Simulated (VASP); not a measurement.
## Selenium: a GW gap and what it depends on

Aim: test the GW correction to the gap of Selenium. The starting structure is a measured crystal structure from the Crystallography Open Database. Cell and atoms stay as given.

Method: GW on LDA orbitals, with plane waves and PAW data sets made for GW, in VASP 6.6.1.

## Step 1: Starting point

Symmetry: P3_121, No. 152, trigonal system. The conventional cell has a = 4.366 Å, b = 4.366 Å, c = 4.954 Å, α = 90.00°, β = 90.00°, γ = 120.00°. Nearest to Se lie 2 Se at 2.37 Å.

As a file:

```xyz
3
Lattice="4.3662 0.0000 0.0000 -2.1831 3.7812 0.0000 0.0000 0.0000 4.9536" Properties=species:S:1:pos:R:3 pbc="T T T"
Se    1.6910    2.9289    0.0000
Se   -0.4921    0.8523    3.3024
Se    0.9841    0.0000    1.6512
```

## Step 2: G0W0 (response cutoff 100 eV, 3×3×3 mesh)

It reads the orbitals and their derivatives (WAVECAR and WAVEDER) of a run with the empty bands, which follows a ground-state run; neither is shown.

Contents of INCAR:

```
SYSTEM = Se
PREC = Accurate
ENCUT = 300
ISMEAR = 0
SIGMA = 0.01
LREAL = .FALSE.
GGA = CA
NBANDS = 188
ALGO = EVGW0
NELMGW = 1
ENCUTGW = 100
NOMEGA = 40
PRECFOCK = Fast
NBANDSGW = 20
LWAVE = .FALSE.
LCHARG = .FALSE.
```

Contents of POSCAR:

```
Se
1.0
    4.3662000000      0.0000000000      0.0000000000
   -2.1831000000      3.7812401180      0.0000000000
    0.0000000000      0.0000000000      4.9536000000
Se
3
Direct
    0.7746000000      0.7746000000      0.0000000000
    0.0000000000      0.2254000000      0.6666666667
    0.2254000000      0.0000000000      0.3333333333
```

Contents of KPOINTS:

```
Automatic mesh
0
Gamma
3 3 3
0 0 0
```

The projector-augmented-wave data sets are Se_GW (LDA family, release 64).

Command:

```
mpirun -np 4 vasp_std
```

Output:

```text
[banner, memory and clock lines left out]
running    4 mpi-ranks, on    1 nodes
 distrk:  each k-point on    4 cores,    1 groups
 distr:  one band on    1 cores,    4 groups

 POSCAR found type information on POSCAR Se
 POSCAR found :  1 types and       3 ions
|                                                                             |
|           W    W    AA    RRRRR   N    N  II  N    N   GGGG   !!!           |
|           W    W   A  A   R    R  NN   N  II  NN   N  G    G  !!!           |
|           W    W  A    A  R    R  N N  N  II  N N  N  G       !!!           |
|           W WW W  AAAAAA  RRRRR   N  N N  II  N  N N  G  GGG   !            |
|           WW  WW  A    A  R   R   N   NN  II  N   NN  G    G                |
|           W    W  A    A  R    R  N    N  II  N    N   GGGG   !!!           |
|                                                                             |
|     The default for ENCUTGWSOFT is different in this version of VASP.       |
|     please manually set ENCUTGWSOFT =100 in the INCAR file.                 |
|                                                                             |

 LDA part: xc-table for (Slater(with rela. corr.)+CA(PZ))
 , standard interpolation
 found WAVECAR, reading the header
 POSCAR, INCAR and KPOINTS ok, starting setup
 FFT: planning ... GRIDC
 FFT: planning ... GRID_SOFT
 FFT: planning ... GRID
 reading WAVECAR
 the WAVECAR file was read successfully
 initial charge from wavefunction
 available memory per node:     71.61 GB, setting MAXMEM to     73324

 The Fermi energy was updated, please check that it is located mid-gap
 values below the HOMO (VB) or above the LUMO (CB) will cause erroneous energies
 E-fermi :   3.1311

 calculate exact exchange contribution
 the WAVEDER file was read successfully
energies w=
    0.000    0.000    0.590    0.000    1.176    0.000    1.755    0.000
    2.325    0.000    2.884    0.000    3.430    0.000    3.964    0.000
    4.487    0.000    4.998    0.000    5.501    0.000    5.997    0.000
    6.488    0.000    6.978    0.000    7.468    0.000    7.962    0.000
    8.464    0.000    8.977    0.000    9.506    0.000   10.056    0.000
   10.632    0.000   11.241    0.000   11.891    0.000   12.593    0.000
   13.357    0.000   14.201    0.000   15.143    0.000   16.211    0.000
   17.438    0.000   18.873    0.000   20.583    0.000   22.667    0.000
   25.271    0.000   28.629    0.000   33.130    0.000   39.483    0.000
   49.109    0.000   65.361    0.000   98.483    0.000  202.038    0.000
 responsefunction array rank=     204
 LDA part: xc-table for (Slater(with rela. corr.)+CA(PZ))
 , standard interpolation

 min. memory requirement per mpi rank    103.5 MB, per node    414.0 MB

 allocating  10 responsefunctions rank=   204
 shmem allocating  40 responsefunctions rank=   204
 response function shared by NCSHMEM nodes    1
 Doing           10  frequencies on each core in blocks of           40
NQ=   1    0.0000    0.0000    0.0000,
|.........|.........|.........|.........|.........|.........|.........|.........
 performed        139000 updates of chi_q(r,r)
[... 22 lines left out ...]
|.........|.........|.........|.........|.........|.........|.........|.........
 performed       1546000 updates of chi_q(r,r)
 total number of BLAS operations        432.58 Gflops
 resolving degeneracies of screened two electron integrals

 calculate QP shifts <psi_nk| G(iteration)W_0 |psi_nk>: iteration 1
 entering main loop
```

The job ended after 11 s (4 MPI ranks of AMD EPYC 9R45, shared host; peak memory 0.57 GiB).

Lines that name or quote the potential files are left out of all logs, and their timing lines are given in words.

Parts of OUTCAR (step 2):

```text
ion  position               nearest neighbor table
   1  0.775  0.775  0.000-   2 2.37   3 2.37
   2  0.000  0.225  0.667-   1 2.37   3 2.37
   3  0.225  0.000  0.333-   1 2.37   2 2.37

  LATTYP: Found a hexagonal cell.
 ALAT       =     4.3662000000
 C/A-ratio  =     1.1345334616

 Subroutine GETGRP returns: Found  6 space group operations
 (whereof  2 operations were pure point group operations)

The static configuration has the point symmetry C_2 .
 The point group associated with its full space group is D_3 .

 Found      7 irreducible k-points:

   k-points           NKPTS =      7   k-points in BZ     NKDIM =     27   number of bands    NBANDS=    188

   dimension x,y,z NGX =    28 NGY =   28 NGZ =   28
   dimension x,y,z NGXF=    56 NGYF=   56 NGZF=   56

   ENCUT  =  300.0 eV  22.05 Ry    4.70 a.u.   6.17  6.17  7.00*2*pi/ulx,y,z

   NELECT =      18.0000    total number of electrons

  energy-cutoff  :      300.00
  volume of cell :       81.78
      direct lattice vectors                 reciprocal lattice vectors
     4.366200000  0.000000000  0.000000000     0.229032110  0.132231751  0.000000000
    -2.183100000  3.781240118  0.000000000     0.000000000  0.264463501  0.000000000
     0.000000000  0.000000000  4.953600000     0.000000000  0.000000000  0.201873385

 k-points in reciprocal lattice and weights: Automatic mesh
   0.00000000  0.00000000  0.00000000       0.037
   0.33333333  0.00000000  0.00000000       0.222
   0.33333333  0.33333333  0.00000000       0.074
   0.00000000  0.00000000  0.33333333       0.074
   0.33333333  0.00000000  0.33333333       0.222
   0.00000000  0.33333333  0.33333333       0.222
   0.33333333  0.33333333  0.33333333       0.148

 E-fermi :   3.1311

 QP shifts <psi_nk| G(iteration)W_0 |psi_nk>: iteration 1
 for sc-GW calculations column KS-energies equals QP-energies in previous step
 and V_xc(KS)=  KS-energies - (<T + V_ion + V_H > + <T+V_H+V_ion>^1  + <V_x>^1)
 k-point   1 :       0.0000    0.0000    0.0000
  band No.  KS-energies  QP-energies   sigma(KS)   V_xc(KS)     V^pw_x(r,r')   Z            occupation Imag(sigma)
    ...
      6      -1.1317      -1.4191     -11.9745     -11.5683     -14.4806       0.7074       2.0000       0.3051
      7       0.6142       0.2885     -12.0235     -11.5570     -14.5784       0.6981       2.0000       0.2361
      8       0.6142       0.2885     -12.0235     -11.5570     -14.5784       0.6981       2.0000       0.2361
      9       2.2647       1.9730     -12.5564     -12.1483     -14.6212       0.7150       2.0000       0.1622
     10       4.4541       5.0254     -11.1385     -11.9335      -7.3077       0.7187       0.0000      -0.1285
     11       4.4541       5.0254     -11.1385     -11.9335      -7.3077       0.7187       0.0000      -0.1285
     12       4.7520       5.2786     -10.7905     -11.5248      -6.8493       0.7172       0.0000      -0.1376
     13       8.5336       8.9839      -8.2216      -8.8060      -3.8773       0.7706       0.0000      -0.1811
    ...

 k-point   2 :       0.3333    0.0000    0.0000
  band No.  KS-energies  QP-energies   sigma(KS)   V_xc(KS)     V^pw_x(r,r')   Z            occupation Imag(sigma)
    ...
      6      -0.9629      -1.2417     -11.9379     -11.5416     -14.6800       0.7035       2.0000       0.3475
      7       0.3292       0.0771     -12.0363     -11.6791     -14.3387       0.7058       2.0000       0.2392
      8       0.9202       0.6580     -12.3127     -11.9456     -14.3340       0.7141       2.0000       0.1894
      9       1.7498       1.4746     -12.4070     -12.0210     -14.4343       0.7131       2.0000       0.1736
     10       4.4860       4.9929     -10.8042     -11.5038      -7.1322       0.7246       0.0000      -0.1218
     11       4.7370       5.2524     -10.8353     -11.5502      -7.0738       0.7209       0.0000      -0.1318
     12       5.9427       6.4796     -11.5229     -12.2812      -7.4936       0.7079       0.0000      -0.1988
     13       8.0810       8.3139      -8.1520      -8.4575      -3.8220       0.7623       0.0000      -0.1900
    ...

 k-point   3 :       0.3333    0.3333    0.0000
  band No.  KS-energies  QP-energies   sigma(KS)   V_xc(KS)     V^pw_x(r,r')   Z            occupation Imag(sigma)
    ...
      6      -0.1984      -0.4474     -11.7713     -11.4172     -14.3118       0.7031       2.0000       0.2921
      7      -0.1984      -0.4474     -11.7713     -11.4172     -14.3118       0.7031       2.0000       0.2921
      8      -0.0484      -0.2877     -12.3504     -12.0147     -14.4641       0.7127       2.0000       0.2207
      9       1.0100       0.7250     -11.8436     -11.4389     -14.1179       0.7042       2.0000       0.2153
     10       5.6465       6.1484     -11.4050     -12.1108      -7.4294       0.7110       0.0000      -0.1822
     11       5.6465       6.1484     -11.4050     -12.1108      -7.4294       0.7110       0.0000      -0.1822
     12       6.3393       6.8970     -11.7674     -12.5607      -7.6038       0.7031       0.0000      -0.2308
     13       8.3481       8.5815      -8.0589      -8.3644      -3.6791       0.7641       0.0000      -0.1786
    ...

 k-point   4 :       0.0000    0.0000    0.3333
  band No.  KS-energies  QP-energies   sigma(KS)   V_xc(KS)     V^pw_x(r,r')   Z            occupation Imag(sigma)
    ...
      6      -0.7712      -1.0083     -12.6159     -12.2816     -14.9329       0.7091       2.0000       0.2498
      7       0.8044       0.5016     -11.8900     -11.4588     -14.2875       0.7021       2.0000       0.2293
      8       1.3135       1.0073     -12.3202     -11.8874     -14.6231       0.7074       2.0000       0.1895
      9       1.5620       1.2771     -12.1551     -11.7541     -14.3350       0.7104       2.0000       0.1869
     10       3.8166       4.3018     -10.3137     -10.9710      -6.7468       0.7383       0.0000      -0.1051
     11       3.9807       4.4744     -11.0557     -11.7400      -7.4866       0.7215       0.0000      -0.1106
     12       4.0394       4.5176     -10.3274     -10.9781      -6.7063       0.7349       0.0000      -0.1111
     13       9.0118       9.2775      -8.5826      -8.9316      -4.0443       0.7613       0.0000      -0.2107
    ...

[... 3 further parts left out ...]
```

G0W0 (response cutoff 100 eV, 3×3×3 mesh): the quasiparticle gap on this mesh is 2.065 eV, +0.694 eV from the LDA gap on the same points, with 188 bands.

## Step 3: G0W0 (response cutoff 160 eV, 3×3×3 mesh)

It reads the orbitals and their derivatives (WAVECAR and WAVEDER) of a run with the empty bands, which follows a ground-state run; neither is shown.

Changes to INCAR since step 2:

```diff
@@ -7,6 +7,6 @@
 GGA = CA
-NBANDS = 188
+NBANDS = 376
 ALGO = EVGW0
 NELMGW = 1
-ENCUTGW = 100
+ENCUTGW = 160
 NOMEGA = 40
```

POSCAR is that of step 2.

KPOINTS is that of step 2.

Command:

```
mpirun -np 4 vasp_std
```

Output:

```text
[banner, memory and clock lines left out]
running    4 mpi-ranks, on    1 nodes
[...]
|                                                                             |
|           W    W    AA    RRRRR   N    N  II  N    N   GGGG   !!!           |
|           W    W   A  A   R    R  NN   N  II  NN   N  G    G  !!!           |
|           W    W  A    A  R    R  N N  N  II  N N  N  G       !!!           |
|           W WW W  AAAAAA  RRRRR   N  N N  II  N  N N  G  GGG   !            |
|           WW  WW  A    A  R   R   N   NN  II  N   NN  G    G                |
|           W    W  A    A  R    R  N    N  II  N    N   GGGG   !!!           |
|                                                                             |
|     The default for ENCUTGWSOFT is different in this version of VASP.       |
|     please manually set ENCUTGWSOFT =160 in the INCAR file.                 |
|                                                                             |

 LDA part: xc-table for (Slater(with rela. corr.)+CA(PZ))
[...]
total number of BLAS operations        949.33 Gflops
NQ=   3    0.3333    0.3333    0.0000,
|.........|.........|.........|.........|.........|.........|.........|.........
[... 15 lines left out ...]
|.........|.........|.........|.........|.........|.........|.........|.........
 performed       3124000 updates of chi_q(r,r)
 total number of BLAS operations       3534.37 Gflops
 resolving degeneracies of screened two electron integrals

 calculate QP shifts <psi_nk| G(iteration)W_0 |psi_nk>: iteration 1
 entering main loop
[key lines of the parts left out:]
E-fermi :   3.1311
```

Wall time 34 s (4 MPI ranks); peak memory 1.1 GiB.

Parts of OUTCAR (step 3):

```text
 QP shifts <psi_nk| G(iteration)W_0 |psi_nk>: iteration 1
 for sc-GW calculations column KS-energies equals QP-energies in previous step
 and V_xc(KS)=  KS-energies - (<T + V_ion + V_H > + <T+V_H+V_ion>^1  + <V_x>^1)
 k-point   1 :       0.0000    0.0000    0.0000
  band No.  KS-energies  QP-energies   sigma(KS)   V_xc(KS)     V^pw_x(r,r')   Z            occupation Imag(sigma)
    ...
      6      -1.1317      -1.5757     -12.1972     -11.5683     -14.4806       0.7059       2.0000       0.2537
      7       0.6142       0.1314     -12.2499     -11.5570     -14.5784       0.6967       2.0000       0.1915
      8       0.6142       0.1314     -12.2499     -11.5570     -14.5784       0.6967       2.0000       0.1915
      9       2.2647       1.7827     -12.8246     -12.1483     -14.6212       0.7128       2.0000       0.1244
     10       4.4541       4.8469     -11.3860     -11.9335      -7.3077       0.7174       0.0000      -0.1510
     11       4.4541       4.8469     -11.3860     -11.9335      -7.3077       0.7174       0.0000      -0.1510
     12       4.7520       5.1157     -11.0165     -11.5248      -6.8493       0.7155       0.0000      -0.1565
     13       8.5336       8.8831      -8.3515      -8.8060      -3.8773       0.7691       0.0000      -0.1993
    ...

[... 1 part as in an earlier step ...]

[... 2 further parts left out ...]
[key lines of the parts left out:]
E-fermi :   3.1311
```

G0W0 (response cutoff 160 eV, 3×3×3 mesh): the quasiparticle gap on this mesh is 2.123 eV, +0.752 eV from the LDA gap on the same points, with 376 bands.

## Step 4: G0W0 (response cutoff 240 eV, 3×3×3 mesh)

It reads the orbitals and their derivatives (WAVECAR and WAVEDER) of a run with the empty bands, which follows a ground-state run; neither is shown.

Changes to INCAR since step 3:

```diff
@@ -7,6 +7,6 @@
 GGA = CA
-NBANDS = 376
+NBANDS = 692
 ALGO = EVGW0
 NELMGW = 1
-ENCUTGW = 160
+ENCUTGW = 240
 NOMEGA = 40
```

POSCAR is that of step 3.

KPOINTS is that of step 3.

Command:

```
mpirun -np 4 vasp_std
```

Output:

```text
[banner, memory and clock lines left out]
running    4 mpi-ranks, on    1 nodes
[...]
|                                                                             |
|           W    W    AA    RRRRR   N    N  II  N    N   GGGG   !!!           |
|           W    W   A  A   R    R  NN   N  II  NN   N  G    G  !!!           |
|           W    W  A    A  R    R  N N  N  II  N N  N  G       !!!           |
|           W WW W  AAAAAA  RRRRR   N  N N  II  N  N N  G  GGG   !            |
|           WW  WW  A    A  R   R   N   NN  II  N   NN  G    G                |
|           W    W  A    A  R    R  N    N  II  N    N   GGGG   !!!           |
|                                                                             |
|     The default for ENCUTGWSOFT is different in this version of VASP.       |
|     please manually set ENCUTGWSOFT =240 in the INCAR file.                 |
|                                                                             |

 LDA part: xc-table for (Slater(with rela. corr.)+CA(PZ))
[...]
total number of BLAS operations       6272.70 Gflops
NQ=   3    0.3333    0.3333    0.0000,
|.........|.........|.........|.........|.........|.........|.........|.........
[... 4 lines left out ...]
 performed       2876000 updates of chi_q(r,r)
 total number of BLAS operations      11213.12 Gflops
NQ=   5    0.3333    0.0000    0.3333,
|.........|.........|.........|.........|.........|.........|.........|.........
 performed       3955000 updates of chi_q(r,r)
 total number of BLAS operations      15288.28 Gflops
NQ=   6    0.0000    0.3333    0.3333,
|.........|.........|.........|.........|.........|.........|.........|.........
 performed       5034000 updates of chi_q(r,r)
 total number of BLAS operations      19363.44 Gflops
NQ=   7    0.3333    0.3333    0.3333,
|.........|.........|.........|.........|.........|.........|.........|.........
 performed       5781000 updates of chi_q(r,r)
 total number of BLAS operations      22184.45 Gflops
 resolving degeneracies of screened two electron integrals

 calculate QP shifts <psi_nk| G(iteration)W_0 |psi_nk>: iteration 1
 entering main loop
[key lines of the parts left out:]
E-fermi :   3.1311
```

Run time: 2.4 min. Hardware: 4 MPI ranks; peak memory 2.4 GiB.

Parts of OUTCAR (step 4):

```text
 QP shifts <psi_nk| G(iteration)W_0 |psi_nk>: iteration 1
 for sc-GW calculations column KS-energies equals QP-energies in previous step
 and V_xc(KS)=  KS-energies - (<T + V_ion + V_H > + <T+V_H+V_ion>^1  + <V_x>^1)
 k-point   1 :       0.0000    0.0000    0.0000
  band No.  KS-energies  QP-energies   sigma(KS)   V_xc(KS)     V^pw_x(r,r')   Z            occupation Imag(sigma)
    ...
      6      -1.1317      -1.6645     -12.3230     -11.5683     -14.4806       0.7059       2.0000       0.1331
      7       0.6142       0.0419     -12.3788     -11.5570     -14.5784       0.6963       2.0000       0.0744
      8       0.6142       0.0419     -12.3788     -11.5570     -14.5784       0.6963       2.0000       0.0744
      9       2.2647       1.6749     -12.9758     -12.1483     -14.6212       0.7128       2.0000       0.0030
     10       4.4541       4.7436     -11.5294     -11.9335      -7.3077       0.7164       0.0000      -0.2688
     11       4.4541       4.7436     -11.5294     -11.9335      -7.3077       0.7164       0.0000      -0.2688
     12       4.7520       5.0223     -11.1470     -11.5248      -6.8493       0.7153       0.0000      -0.2637
     13       8.5336       8.8153      -8.4398      -8.8060      -3.8773       0.7693       0.0000      -0.2782
    ...

[... 1 part as in an earlier step ...]

[... 2 further parts left out ...]
[key lines of the parts left out:]
E-fermi :   3.1311
```

G0W0 (response cutoff 240 eV, 3×3×3 mesh): the quasiparticle gap on this mesh is 2.151 eV, +0.780 eV from the LDA gap on the same points, with 692 bands.

## Going back to the frequency grid

The frequency grid of the run of step 4 drew no warning, which doesn't mean that it is fine enough. With NOMEGA = 40 and the range left to VASP, the grid reaches 270 eV, and near 10 eV its points lie 0.55 eV apart. Unless CSHIFT is set, fewer frequencies also mean a wider broadening of the response, and a wide broadening shifts the quasiparticle levels.

The rerun takes more frequencies, sets the end of the grid's dense part (OMEGAMAX), and fixes CSHIFT so that grid and broadening can be tested one at a time. After a fresh ground state and empty bands, the GW step runs with these changes:

```diff
-NBANDS = 692
+NBANDS = 693
-NOMEGA = 40
+NOMEGA = 384
+MAXMEM = 1400
+OMEGAMAX = 30
+CSHIFT = 0.2
```

MAXMEM only caps each rank's memory. NBANDS is rounded up to a multiple of the ranks. Started by `mpirun -np 21 vasp_std`, it gives these band edges in OUTCAR:

```text
 k-point   6 :       0.0000    0.3333    0.3333
  band No.  KS-energies  QP-energies   sigma(KS)   V_xc(KS)     V^pw_x(r,r')   Z            occupation Imag(sigma)
    ...
      9       2.4456       1.9560     -13.1296     -12.4514     -14.2540       0.7219       2.0000       0.0165
    ...
 k-point   4 :       0.0000    0.0000    0.3333
  band No.  KS-energies  QP-energies   sigma(KS)   V_xc(KS)     V^pw_x(r,r')   Z            occupation Imag(sigma)
    ...
     10       3.8166       4.0598     -10.6402     -10.9710      -6.7468       0.7353       0.0000      -0.0606
```

All runs of the test:

| run | NOMEGA | OMEGAMAX (eV) | CSHIFT (eV) | spacing near 10 eV (eV) | gap (eV) | wall time |
| --- | --- | --- | --- | --- | --- | --- |
| first run | 40 | default | default | 0.55 | 2.151 | 2.4 min |
| the same again | 40 | default | default | 0.55 | 2.151 | 2.1 min |
| test | 192 | 30 | 0.4 | 0.30 | 2.127 | 4.8 min |
| test | 192 | 30 | 0.2 | 0.30 | 2.105 | 4.6 min |
| rerun | 384 | 30 | 0.2 | 0.15 | 2.104 | 8.3 min |

Doubling the grid from 192 to 384 points moves the gap by 2 meV. Halving the broadening from 0.4 to 0.2 eV moves it by 22 meV. That leaves about 0.02 eV of doubt from the frequency integration. Differences are taken before rounding. The first run was on 4 MPI ranks of AMD EPYC 9R45 (Zen 5), shared host. The new runs used another build of VASP 6.6.1, on 21 MPI ranks of AMD EPYC (Zen 3) in a virtual machine, shared host.

Each of these GW runs was repeated in this way:

| run | first gap (eV) | rerun (eV) | change (eV) | direct gap (eV) | NOMEGA | last doubling (eV) | wall time, on various hosts |
| --- | --- | --- | --- | --- | --- | --- | --- |
| G0W0 on LDA, 188 bands, ENCUTGW 100 eV (step 2) | 2.065 | 2.024 | -0.042 | 2.259 → 2.220 | 40 → 384 | +0.001 | 11 s (4 ranks) → 51 s (4 ranks) |
| G0W0 on LDA, 376 bands, ENCUTGW 160 eV (step 3) | 2.123 | 2.079 | -0.044 | 2.300 → 2.259 | 40 → 384 | -0.001 | 34 s (4 ranks) → 2.1 min (8 ranks) |
| G0W0 on LDA, 692 bands, ENCUTGW 240 eV (step 4) | 2.151 | 2.104 | -0.047 | 2.320 → 2.276 | 40 → 384 | -0.002 | 2.4 min (4 ranks) → 8.3 min (21 ranks) |

The coarse grids put every gap too high, by 0.04 to 0.05 eV. The reruns' values replace them. Differences between these gaps change by up to 0.005 eV. Any other number above that rests on the quasiparticle levels is still that of the coarse grid. Convergence in the bands, the response cutoff and the k mesh is a separate matter, which this test doesn't settle.

(Part 1 of 2 ends here.)

[Lines on the potential files, build, host, timing and source positions are cut from VASP's logs without a mark.]

[Logs are printed without paths, hosts, clocks, repeated set-up lines and the standing remarks that a program may print on its own settings, such as how far it seeks lower states.]

[Hosts, paths, dates, database ids (printed as entryN), source tags and the programs' standing remarks are cut or masked in the printed files.]
